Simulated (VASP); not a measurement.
# GaW2 (Fm-3m) in VASP: further runs, part 2 of 2

VASP 6.6.1. The steps go on from the part before.

### 5 Relaxation of cell and atoms, PBE

Contents of INCAR:

```
  PREC = Accurate
  ENCUT = 600
  EDIFF = 1E-6
  ISMEAR = 0
  SIGMA = 0.1
  LREAL = F
  LASPH = T
  NELM = 80
  ALGO = Fast
  ISIF = 3
  LWAVE = F
  LCHARG = F
  GGA = PE
  IBRION = 2
  NSW = 100
  EDIFFG = -0.01
```

Contents of KPOINTS:

```
regular mesh
0
Gamma
  14 14 14
```

Contents of POSCAR:

```
GaW2
1.0
    0.0000000000      2.9746410951      2.9746410951
    2.9746410951      0.0000000000      2.9746410951
    2.9746410951      2.9746410951      0.0000000000
Ga W
1 2
Direct
    0.0000000000      0.0000000000      0.0000000000
    0.2500000000      0.2500000000      0.2500000000
    0.7500000000      0.7500000000      0.7500000000
```

Potentials or basis: VASP PAW PBE potentials, release 64 (Ga_d, W_sv).

The run is started by

```console
cat potpaw_PBE.64/Ga_d/POTCAR potpaw_PBE.64/W_sv/POTCAR > POTCAR
mpirun -np 1 vasp_std > vasp.out
```

OUTCAR:

```text
PREC = Accurate
   ENCUT = 600
   EDIFF = 1E-6
   ISMEAR = 0
   LREAL = F
   LASPH = T
   NELM = 80
   ISIF = 3
   GGA = PE
   IBRION = 2
   NSW = 100
   EDIFFG = -0.01

 ion  position               nearest neighbor table
   1  0.000  0.000  0.000-   3 2.58   3 2.58   3 2.58   2 2.58   3 2.58   2 2.58   2 2.58   2 2.58

   2  0.250  0.250  0.250-   1 2.58   1 2.58   1 2.58   1 2.58   3 2.97   3 2.97   3 2.97   3 2.97
                             3 2.97   3 2.97
   3  0.750  0.750  0.750-   1 2.58   1 2.58   1 2.58   1 2.58   2 2.97   2 2.97   2 2.97   2 2.97
                             2 2.97   2 2.97

  LATTYP: Found a face centered cubic cell.
 ALAT       =     5.9492821902

  Lattice vectors:

 A1 = (   0.0000000000,   2.9746410951,   2.9746410951)
 A2 = (   2.9746410951,   0.0000000000,   2.9746410951)
 A3 = (   2.9746410951,   2.9746410951,   0.0000000000)

Analysis of symmetry for initial positions (statically):
=====================================================================
 Subroutine PRICEL returns:
 Original cell was already a primitive cell.
[... 178 lines left out ...]

  FORCE on cell =-STRESS in cart. coord.  units (eV):
  Direction    XX          YY          ZZ          XY          YZ          ZX
  --------------------------------------------------------------------------------------
  -------------------------------------------------------------------------------------
  Total        0.1844851      0.1844851      0.1844851     -0.0000000     -0.0000000     -0.0000000
  in kB        5.6148502      5.6148502      5.6148502     -0.0000000     -0.0000000     -0.0000000
  external PRESSURE =       5.6148502 kB  Pullay stress =       0.0000000 kB
[... 61 lines left out ...]
--------------------------------------- Ionic step        3  -------------------------------------------

 number of electron      40.9999995 magnetization

 Free energy of the ion-electron system (eV)
  ---------------------------------------------------
  ext. energy  EPLUGINS =         0.00000000
  ---------------------------------------------------
  free energy    TOTEN  =       -25.67279780 eV

  energy without entropy =      -25.65792690  energy(sigma->0) =      -25.66536235

 E-fermi :   8.5697     XC(G=0): -12.3670

 val. band max:        8.5435218269   @ k =   0.4286   0.0714   0.0000
 cond. band min:       8.5702469168   @ k =   0.3571   0.0714   0.0000
 fundamental gap:      0.0267250899
 Fermi energy:         8.5696948385

 k-point     1 :       0.0000    0.0000    0.0000
  band No.  band energies     occupation
      1     -65.7738      2.00000
      2     -65.7140      2.00000
      3     -30.0951      2.00000
      4     -30.0951      2.00000
      5     -30.0951      2.00000
      6     -29.7788      2.00000
[... 637 lines left out ...]
     23      10.6156      0.00000
     24      11.3305      0.00000

 [... further k-points ...]

------------------------ aborting loop because EDIFF is reached ----------------------------------------

  FORCE on cell =-STRESS in cart. coord.  units (eV):
  Direction    XX          YY          ZZ          XY          YZ          ZX
  --------------------------------------------------------------------------------------
  -------------------------------------------------------------------------------------
  Total        0.0001853      0.0001853      0.0001853      0.0000000      0.0000000      0.0000000
  in kB        0.0056245      0.0056245      0.0056245      0.0000000      0.0000000      0.0000000
  external PRESSURE =       0.0056245 kB  Pullay stress =       0.0000000 kB
[... 18 lines left out ...]
  FREE ENERGIE OF THE ION-ELECTRON SYSTEM (eV)
  ---------------------------------------------------
  free  energy   TOTEN  =       -25.6727977988 eV

  energy  without entropy=      -25.6579269009  energy(sigma->0) =      -25.66536235

 reached required accuracy - stopping structural energy minimisation
```

It took 5.7 min on 1 thread of Intel Xeon 6975P-C (Granite Rapids), shared host; peak memory 0.33 GiB.

What came out:

| Quantity | Value |
| --- | --- |
| Free energy | -25.6728 eV |
| Relaxed volume | 17.60 Å³/atom |
| Relaxed cell | a = 4.211 Å, b = 4.211 Å, c = 4.211 Å, α = 60.00°, β = 60.00°, γ = 60.00° |
| Space group after relaxing (to 0.1 Å) | Fm-3m (No. 225) |
| Energy gained by relaxing | 0.1 meV/atom |
| Ionic steps | 3 |
| Pressure after relaxing | 0.0 GPa |

The path:
```
step  energy change (eV)  largest force (eV/Å)  pressure (GPa)  volume (Å³)
   1              0.0000                0.0000            0.56        52.64
   2              0.0008                0.0000           -1.13        53.11
   3             -0.0003                0.0000            0.00        52.80
```

Final structure:
```xyz
3
Lattice="0.0000 2.9776 2.9776 2.9776 0.0000 2.9776 2.9776 2.9776 0.0000" Properties=species:S:1:pos:R:3 pbc="T T T"
Ga    0.0000    0.0000    0.0000
W     1.4888    1.4888    1.4888
W     4.4663    4.4663    4.4663
```

Levels at points of the mesh, in eV from the Fermi level:
```tsv
k point	band 18	band 19	band 20	band 21	band 22	band 23
(0.00, 0.00, 0.00)	-3.30	-3.30	2.30	2.30	2.30	3.20
(0.50, 0.00, 0.00)	-1.39	-1.39	-0.54	-0.28	-0.28	-0.11
(0.50, 0.50, 0.00)	-2.70	-1.53	-1.53	0.47	0.47	0.95
```

Caveat: the highest band isn't always empty, so the run may have too few bands; spin-orbit coupling is left out, which moves the levels of the heavy elements.

### 6 The runs side by side

```csv
task,cell,k mesh,cutoff (eV),gap on the mesh (eV),pressure (GPa),relaxed volume (Å³/atom)
single point,"a = 4.207 Å, angles 60.0°, 3 atoms",6 × 6 × 6,520,none,0.5,-
relaxation of cell and atoms,"relaxed from a = 4.095 Å, angles 60.0°, 3 atoms",6 × 6 × 6,600,-,-0.1,17.60
single point,"a = 4.208 Å, angles 60.0°, 3 atoms",14 × 14 × 14,520,none,0.4,-
relaxation of cell and atoms,"relaxed from a = 4.207 Å, angles 60.0°, 3 atoms",14 × 14 × 14,600,-,0.0,17.60
```

Alike in all rows: level PBE; potentials or basis VASP PAW PBE potentials, release 64 (Ga_d, W_sv); no spin polarisation; smearing gaussian 0.1 eV.

Caveats: spin-orbit coupling is left out, which moves the levels of the heavy elements; the highest band isn't always empty, so the run may have too few bands (at least some runs).

Absolute energies hang on the potentials; compare differences alone.

The gap in the log of VASP goes by the Fermi energy; the results here count the filled bands.

Follow-up:

There is a warning in the output of one of the VASP runs behind these results (GaW2, PBE, 6×6×6 mesh; its input isn't in this part, but step 6 uses its results):

```
Your highest band is occupied at some k-points! Unless you are
performing a calculation for an insulator or semiconductor, without
unoccupied bands, you have included TOO FEW BANDS!! Please increase
the parameter NBANDS in file INCAR to ensure that the highest band
is unoccupied at all k-points. It is always recommended to include
a few unoccupied bands to accelerate the convergence of
molecular-dynamics runs (even for insulators or semiconductors),
since the presence of unoccupied bands improves wavefunction
prediction and helps to suppress 'band-crossings'.
```

With 24 bands the highest one wasn't always empty. A run without an empty band can't tell whether further states should be occupied, and if they should, its results are off.

So the calculation was run again with this line in the INCAR, all else as before:

```
NBANDS = 34
```

The warning no longer appears.

|  | first run | second run |
| --- | --- | --- |
| relaxed volume per atom (Å³) | 17.60 | 17.60 |

Here the values hardly move, which could only be known by checking.

Both runs used VASP 6.6.1, the later one in a build with local bug fixes. The second took 72 s on one core of an Intel Xeon 6975P-C, on a shared host.
